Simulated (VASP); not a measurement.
Set up this calculation in VASP 6.6.1, as the native input.

- Task: relaxation of cell and atoms
- Functional: PBE
- Potentials or basis: VASP PAW PBE potentials, release 64 (Y_sv, Ti_sv, Te)
- Cutoff: 600 eV
- k mesh: 4 × 4 × 4
- Occupations: gaussian, width 0.1 eV
- Spin: no spin polarisation
- Dipole correction: no
- Further INCAR settings: ALGO = Normal; EDIFF = 1e-06; IBRION = 2; EDIFFG = -0.04; NSW = 90; ISIF = 3

The structure of YTiTe3 lies in POSCAR:

```
YTiTe3
1.0
    5.3459223000      0.0000000000      0.0000000000
    0.0000000000      5.3459223000      0.0000000000
    0.0000000000      0.0000000000      5.3459223000
Y Ti Te
1 1 3
Direct
    0.5000000000      0.5000000000      0.5000000000
    0.0000000000      0.0000000000      0.0000000000
    0.5000000000      0.0000000000      0.0000000000
    0.0000000000      0.5000000000      0.0000000000
    0.0000000000      0.0000000000      0.5000000000
```

The cell was generated, and may not be a known phase.

One way to write it, as run:

INCAR

```
SYSTEM = YTiTe3
PREC = Accurate
ENCUT = 600
EDIFF = 1E-6
ISMEAR = 0
SIGMA = 0.1
LREAL = .FALSE.
LASPH = .TRUE.
NELM = 100
ALGO = Normal
ISIF = 3
LWAVE = .FALSE.
LCHARG = .FALSE.
GGA = PE
IBRION = 2
NSW = 90
EDIFFG = -0.04
```

KPOINTS

```
Automatic mesh
0
G
  4 4 4
  0 0 0
```

Potentials or basis: VASP PAW PBE potentials, release 64 (Y_sv, Ti_sv, Te).

The run is started by

```sh
$ cat potpaw_PBE.64/Y_sv/POTCAR potpaw_PBE.64/Ti_sv/POTCAR potpaw_PBE.64/Te/POTCAR > POTCAR
$ mpirun -np 1 vasp_std > vasp.out
```

It gave:

```
Relaxed volume                        : 30.32 Å³/atom
Relaxed cell                          : a = 5.332 Å, b = 5.332 Å, c = 5.332 Å, α = 90.00°, β = 90.00°, γ = 90.00°
Space group after relaxing (to 0.1 Å) : Pm-3m (No. 221)
Energy gained by relaxing             : 0.1 meV/atom
Ionic steps                           : 2
Pressure after relaxing               : 0.1 GPa
```

Caveat: the highest band isn't always empty, so the run may have too few bands.

Wall time 86 s on 1 thread of Intel(R) Xeon(R) 6975P-C (Granite Rapids), with other jobs on the host, peak memory 0.37 GiB.

Checking the settings:

The output of the VASP run above holds a warning:

```
Your highest band is occupied at some k-points! Unless you are
performing a calculation for an insulator or semiconductor, without
unoccupied bands, you have included TOO FEW BANDS!! Please increase
the parameter NBANDS in file INCAR to ensure that the highest band
is unoccupied at all k-points. It is always recommended to include
a few unoccupied bands to accelerate the convergence of
molecular-dynamics runs (even for insulators or semiconductors),
since the presence of unoccupied bands improves wavefunction
prediction and helps to suppress 'band-crossings'.
```

With 24 bands the highest one wasn't always empty. A run without an empty band can't tell whether further states should be occupied, and if they should, its results are off.

The run was repeated with this line in the INCAR, and nothing else changed:

```
NBANDS = 34
```

The warning no longer appears.

|  | first run | second run |
| --- | --- | --- |
| energy per atom, σ → 0 (eV) | -5.1540 | -5.1564 |
| relaxed volume per atom (Å³) | 30.32 | 30.28 |
| relaxed length of the first cell vector (Å) | 5.332 | 5.330 |

With the change the energy per atom falls by 0.0024 eV. As far as this setting goes, the second run's values are the better ones. The other settings and the input cell are as before, and weren't tested.

Both runs used VASP 6.6.1, the later one in a build with local bug fixes that don't change this comparison. The second took 143 s on one core of an Intel Xeon Platinum 8375C, on a shared host.
